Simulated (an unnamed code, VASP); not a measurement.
# SnTeSe in two plane-wave programs, part 2 of 2

Aim: how closely do two programs agree when they are given the same cell, functional and k mesh? The cell is taken from a series of runs on this material, whose earlier steps may have relaxed, scaled, displaced or heated it; both programs get it as it stands.

VASP 6.6.1 and the unnamed code.

So far: The structure; VASP: zone-centre phonons, PBE.

### 3. The unnamed code: zone-centre phonons, PBE

Level of this step: the unnamed code beside VASP: Kohn-Sham DFT, plane waves, PBE (unnamed code).

The unnamed code runs on its PAW soft_1 files.

The same cell, functional, mesh and smearing now go to the unnamed code, which takes its cutoff from its data sets.

The input, input.yaml:

```yaml
crystal:
  lattice:
    - [3.9926122787, 0.0, 0.0]
    - [-1.9963061393, 3.5960118072, 0.0]
    - [0.0, 0.0, 30.0]
  atoms:
    - { symbol: Sn, position: [-0.0026635949, -0.0053271898, 0.3350912354] }
    - { symbol: Se, position: [0.3330367169, 0.6660734339, 0.3864741197] }
    - { symbol: Te, position: [0.6696268779, 0.3392537558, 0.2751013114] }
  periodic: [true, true, false]
kpoints:
  mp_grid: { grid: [12, 12, 1] }
hamiltonian:
  xc: pbe
  pseudopotentials: { kind: paw, paw: { folder: soft_1 } }
scf:
  occupations: { method: methfessel_paxton, width: 0.2 }
output:
  eigenvalues: true
phonons:
  method: dfpt
```

The run is started by

```
$ dft run input.yaml --threads 8 --pin off --max-ram 16384MiB --backend cpu --events-out ev --progress --plain --runs-dir out
```

Numbers of over 12 decimals in the logs are rounded to 6 here.

The log of the run:

```text
zone centre: on kpoints.mp_grid the ground state, and the responses unless they are solved on pairs of k-points, stand on 43 of the mesh's 144 k-points, reduced under 2 symmetry operations, with k and −k counted as one. Each operation leaves every solved displacement unchanged or reverses it
Engine: dft, x86_64-unknown-linux-gnu
Pseudopotentials: kind: paw
Pseudopotential: Sn, paw, valence charge 14, recommended cutoff 420 eV (normal), soft_1/Sn.paw
Pseudopotential: Se, paw, valence charge 16, recommended cutoff 420 eV (normal), soft_1/Se.paw
Pseudopotential: Te, paw, valence charge 16, recommended cutoff 420 eV (normal), soft_1/Te.paw
Functional definition: PBE
  parameter kappa = 0.804
  parameter beta = 0.066725
  exchange = pbe_x(kappa = kappa, mu = beta*pi^2/3)
  correlation = pbe_c(beta = beta)
Crystal: 3 atoms, lattice volume = 430.724 Å³
Basis set: ecut = 420 eV, 8387 PW (Γ), exchange–correlation on 60×60×432 points (8 copies of the dense FFT grid, shifted against one another)
Bands: 28, of which v1, the nominal top of the filled ones, is band 23 counted from 1 (22 counted from 0)
Symmetry: 2 space group operations
k-points: 43 of 144 (time reversal used)
Non-local potential: Sn, projectors of the file, l = 0: 2, l = 1: 2, l = 2: 2, l = 3: 1
Non-local potential: Se, projectors of the file, l = 0: 2, l = 1: 2, l = 2: 3, l = 3: 1
Non-local potential: Te, projectors of the file, l = 0: 2, l = 1: 2, l = 2: 2, l = 3: 1
PAW form: soft (Blöchl's): semilocal exchange-correlation on the pseudo side does not see the compensation charge
PAW one-centre angular grid: Sn, 590 points (default); XC on 64 Gauss nodes
PAW one-centre angular grid: Se, 590 points (default); XC on 64 Gauss nodes
PAW one-centre angular grid: Te, 590 points (default); XC on 64 Gauss nodes
Initial density: superposition of atomic densities (neutral atoms: chi_scale 0, normalization atom)
Initial wavefunctions: pseudopotential atomic-orbital guess
Functional: x = pbe(κ = 0.804, μ = 0.219515), c = pbe(β = 0.066725)
iter 1 solved again at ethr=2.06e-3 eV; its pass at ethr=3.10e-3 eV (dr2=9.47e-1 eV) is discarded
SCF iter   1: F=—  HF=-18474.136381 eV  |F-HF|=—  |Δ(HF+E_count)|=         —  Δρ=1.11e-2  dr2=9.59e-1  ethr=2.06e-3  ⟨swp⟩=1.1  Hψ=9376  notcnv=0
preconditioner: auto → LDOS  [metal: Δε(μ)=0.087 eV  Ē_g=8.892 eV  σ=0.200 eV  W_gap=0.36  n_scr=50 (ndim 8)  ℏωp=7.2 eV  f_vac=0.756  D(μ)=0.71/eV (n_scr^D=4)  β→1.0]
SCF iter   2: F=—  HF=-18474.136260 eV  |F-HF|=—  |Δ(HF+E_count)|=   1.21e-4  S|Δr|=    0.00e0  Δρ=8.24e-3  dr2=1.50e0  ethr=2.06e-3  ⟨swp⟩=4.1  Hψ=3028  notcnv=0  defer=9
SCF iter   3: F=—  HF=-18473.938492 eV  |F-HF|=—  |Δ(HF+E_count)|=   1.98e-1  S|Δr|=    0.00e0  Δρ=1.71e-3  dr2=8.64e-2  ethr=2.06e-3  ⟨swp⟩=3.4  Hψ=2116  notcnv=0  defer=13
SCF iter   4: F=—  HF=-18473.932533 eV  |F-HF|=—  |Δ(HF+E_count)|=   5.96e-3  S|Δr|=    0.00e0  Δρ=6.07e-4  dr2=2.71e-3  ethr=1.88e-4  ⟨swp⟩=2.4  Hψ=1835  notcnv=0  defer=12
SCF iter   5: F=—  HF=-18473.931807 eV  |F-HF|=—  |Δ(HF+E_count)|=   7.26e-4  S|Δr|=    0.00e0  Δρ=1.36e-4  dr2=1.11e-4  ethr=5.89e-6  ⟨swp⟩=3.4  Hψ=2393  notcnv=0  defer=12
SCF iter   6: F=—  HF=-18473.931875 eV  |F-HF|=—  |Δ(HF+E_count)|=   6.82e-5  S|Δr|=    0.00e0  Δρ=4.40e-5  dr2=1.95e-5  ethr=2.42e-7  ⟨swp⟩=3.2  Hψ=2249  notcnv=0  defer=12
SCF iter   7: F=—  HF=-18473.931877 eV  |F-HF|=—  |Δ(HF+E_count)|=   1.68e-6  S|Δr|=    0.00e0  Δρ=1.31e-5  dr2=8.42e-7  ethr=4.24e-8  ⟨swp⟩=3.3  Hψ=2268  notcnv=0  defer=12
SCF iter   8: F=—  HF=-18473.931873 eV  |F-HF|=—  |Δ(HF+E_count)|=   4.09e-6  S|Δr|=    0.00e0  Δρ=5.12e-6  dr2=2.05e-7  ethr=1.83e-9  ⟨swp⟩=3.0  Hψ=2331  notcnv=0  defer=12
SCF iter   9: F=—  HF=-18473.931873 eV  |F-HF|=—  |Δ(HF+E_count)|=   6.26e-8  S|Δr|=    0.00e0  Δρ=1.31e-6  dr2=6.47e-9  ethr=4.47e-10  ⟨swp⟩=3.2  Hψ=2382  notcnv=0  defer=12
SCF iter  10: F=—  HF=-18473.931873 eV  |F-HF|=—  |Δ(HF+E_count)|=   3.68e-8  S|Δr|=    0.00e0  Δρ=4.02e-7  dr2=1.13e-9  ethr=1.41e-11  ⟨swp⟩=2.9  Hψ=2452  notcnv=0  defer=12
SCF iter  11: F=—  HF=-18473.931873 eV  |F-HF|=—  |Δ(HF+E_count)|=   2.21e-9  S|Δr|=    0.00e0  Δρ=1.03e-7  dr2=3.62e-11  ethr=2.46e-12  ⟨swp⟩=3.0  Hψ=2406  notcnv=0  defer=12
SCF iter  12: F=-18473.931873 eV  HF=-18473.931873 eV  |F-HF|=4.33e-10  |Δ(HF+E_count)|=   1.40e-9  S|Δr|=    0.00e0  Δρ=2.84e-8  dr2=2.01e-12  ethr=1.00e-12  ⟨swp⟩=16.9  Hψ=8493  notcnv=0
SCF 1 converged in 12 iterations: F = -18473.931873 eV  dr2 = 2.01e-12
  greatest PAW one-centre occupation: 1.000 electrons in one spin orbital (limit 2), on the Se atom at site 1 (counted from 0), in its partial waves of l = 2
DFPT response loops at Γ: preconditioner auto → none (partly filled bands, converged f_vac=0.760); β = 0.50; Broyden in place of MSR1
SCF converged after 12 iterations
Stability not checked: this state was not tested for a lower state beside it, because cold or Methfessel-Paxton smearing, or corrected tetrahedra, fill the levels in a way that the test cannot read (fill_not_monotonic; see scf.lower_state_search)
Free energy (F): -18473.931873 eV
Harris-Foulkes:  -18473.931873 eV  (|F-HF|=4.33e-10)
Internal energy: -18473.933274 eV  (E = F + TS)
E sigma→0 (E₀):  -18473.932223 eV
Entropy (-TS):   0.001401 eV (0.467 meV/atom)
Fermi energy:    -5.386944 eV
--- Per-component energies (eV) ---
  E_band       = -1376.317820
  E_kinetic    = 448.371255
  E_local      = -82835.693466  (includes V_loc(G=0)·N_el)
  E_nonlocal   = -143.452560
  E_hartree    = 41167.251234
  E_xc         = -331.195339
  E_vxc        = -269.613507  (∫ρ·V_xc dr)
  E_paw        = -11172.488421  (= ΣΔE_a)
  E_vpaw       = -910.432051  (= ΣTr[D̂ρ^β])
  E_aug_tail   = 0.000026  (compensation charges beyond the density's cutoff)
  E_ewald      = 34393.273997
  E_smearing   = 0.001401  (= −TS)
  E_closure    = -0.000000  (closes the sum)
  Σ components = -18473.931873   (vs F -18473.931873, Δ=0.00e0)
--- Band table (eV; the first three rows and the last of 43) ---
  k-point 0: bands = [... 19 lower, -6.5391, -6.5028, -5.5844, -5.2733, -4.8180, -2.8950, -1.9558 (-1.9558°), -1.7506, ... 1 higher]
  k-point 1: bands = [... 19 lower, -6.6872, -6.6159, -5.9954, -5.2995, -4.4594, -2.4491, -2.0569 (-2.0569°), -1.6135, ... 1 higher]
  k-point 2: bands = [... 19 lower, -6.9169, -6.8865, -6.4886, -5.3833, -4.1360, -2.3489, -1.3868 (-1.3868°), -1.2800, ... 1 higher]
  k-point 42: bands = [... 19 lower, -8.8205, -7.9245, -6.8194, -6.1790, -4.4680, -1.6156, -0.8168, -0.5333, ... 1 higher]
  ° read free of the cell's end (the report's vacuum.weakly_bound_levels)
--- Phonons (Γ-DFPT): 9 representative perturbations + reference, on 43 of 144 k-points (Σ response iterations 35) ---
  k mesh reduced under 2 symmetry operations, with k and −k counted as one. Each operation leaves every solved displacement unchanged or reverses it
  ASR residual: 5.726e-5 → 0.000e0 eV/Å²; symmetrization residual: 1.169e-5 eV/Å²
  ASR residual per site (eV/Å²): 4.99e-5 4.09e-5 5.73e-5
  Γ frequencies (cm⁻¹): 0.00 0.00 0.00 73.64 81.19 104.71 117.09 132.44 203.05
  non-analytic LO–TO correction: not included (Born effective charges unavailable; polar crystals: no LO–TO splitting at Γ)
```

Wall time 57 s (8 threads of AMD EPYC 7B13 (Zen 3), shared host); peak memory 2.4 GiB.

The column dr2 measures how far the density is from self-consistency, as an energy; F and HF (Harris–Foulkes) agree once it is small.

### 4. Side by side

Known differences besides the potentials themselves: the unnamed code cuts the interaction across the vacuum, VASP repeats the sheet with a dipole correction (LDIPOL); the data sets hold 46 valence electrons in the unnamed code (on its PAW soft_1 files) and 26 in VASP; the cutoff is 420 eV in the unnamed code and 500 eV in VASP. Total energies have different zeros and are not compared.

Both answers:

| quantity | unnamed code | VASP | difference |
| --- | --- | --- | --- |
| frequency 1 of the sorted lists (cm⁻¹) | 0.0 | -42.1 | +42.1 |

That frequency is where the two lists differ most. Here are all the zone-centre modes by rising frequency (cm⁻¹; imaginary ones negative). Three are rigid translations and should lie at zero:

| program | modes |
| --- | --- |
| unnamed code | 0.0, 0.0, 0.0, 73.6, 81.2, 104.7, 117.1, 132.4, 203.1 |
| VASP | -42.1, -0.4, -0.1, 73.6, 81.2, 104.8, 116.8, 129.1, 197.7 |

Not compared: the zone-centre modes one by one (VASP has an acoustic mode far from zero). Where the cell holds vacuum, a pressure given here is an average over it and none of the material.

### 5. Results

```json
{
  "difference in frequency 1 of the sorted lists (zone-centre phonons, PBE)": "42 cm⁻¹"
}
```

In words: The difference in frequency 1 of the sorted lists is 42 cm⁻¹ (zone-centre phonons, PBE). The data sets hold unlike numbers of valence electrons (46 in the unnamed code and 26 in VASP), so part of the differences may come from the potentials. What causes the difference of the zone-centre phonons, PBE pair stays open here. Such differences can come from data sets, numerical settings and the points named under the comparisons, not from the functional's error against experiment.

### A fault in the set-up: the dipole correction in a response run

The run discussed here is shown in an earlier part, not in this one.

The input of VASP's phonon run of SnTeSe at PBE combines linear response (IBRION = 8) with the dipole correction (LDIPOL). VASP doesn't warn of that, but in this version the combination can spoil the modes that move atoms along the normal. The modes show it: a free slab can be moved in any direction at no cost, so three of them must be zero, yet only two lie within 10 cm⁻¹ of zero.

The rerun leaves the dipole correction out. Changes to INCAR:

```diff
-LDIPOL = .TRUE.
-IDIPOL = 3
-DIPOL = 0.5 0.5 0.332
-LVHAR = .TRUE.
-KPAR = 2
+KPAR = 16
```

KPAR shares the k points among the ranks. The runs side by side:

| run | LDIPOL |
| --- | --- |
| first run | on |
| rerun | off |
| finite displacements | on |

The modes in cm⁻¹, with imaginary ones negative and each column sorted, so that a row need not be the same vibration throughout:

| no. | first run | rerun | finite displacements | unnamed code, unchanged |
| --- | --- | --- | --- | --- |
| 1 | -42.1 | -0.4 | -0.2 | 0.0 |
| 2 | -0.4 | -0.2 | -0.1 | 0.0 |
| 3 | -0.1 | -0.1 | -0.1 | 0.0 |
| 4 | 73.6 | 73.6 | 73.6 | 73.6 |
| 5 | 81.2 | 81.3 | 81.2 | 81.2 |
| 6 | 104.8 | 104.7 | 104.7 | 104.7 |
| 7 | 116.8 | 116.8 | 117.0 | 117.1 |
| 8 | 129.1 | 132.7 | 132.7 | 132.4 |
| 9 | 197.7 | 203.6 | 203.7 | 203.1 |

Finite displacements (IBRION = 6) are an independent check, and do work with the dipole correction. Row by row, the rerun and that check differ by at most 0.3 cm⁻¹. The first run was on 2 MPI ranks of Intel Xeon Platinum 8488C (Sapphire Rapids), shared host. The new runs used another build of VASP 6.6.1, on 16 MPI ranks of AMD EPYC (Zen 3) in a virtual machine, shared host.

Row by row, the first run and the rerun differ most at no. 1 (-42.1 against -0.4 cm⁻¹) and no. 9 (197.7 against 203.6 cm⁻¹). Row by row, the rerun and the unnamed code differ by at most 0.6 cm⁻¹. These values supersede the first ones. Other numbers and conclusions above still rest on the first settings, and may be off too.

[Lines on the potential files, build, host, timing and source positions are cut from VASP's logs without a mark.]

[Logs are printed without paths, hosts, clocks, repeated set-up lines and the standing remarks that a program may print on its own settings, such as how far it seeks lower states.]

[Hosts, paths, dates, database ids (printed as entryN), source tags and the programs' standing remarks are cut or masked in the printed files.]

[VASP runs that did not converge can be left out without a line of their own.]
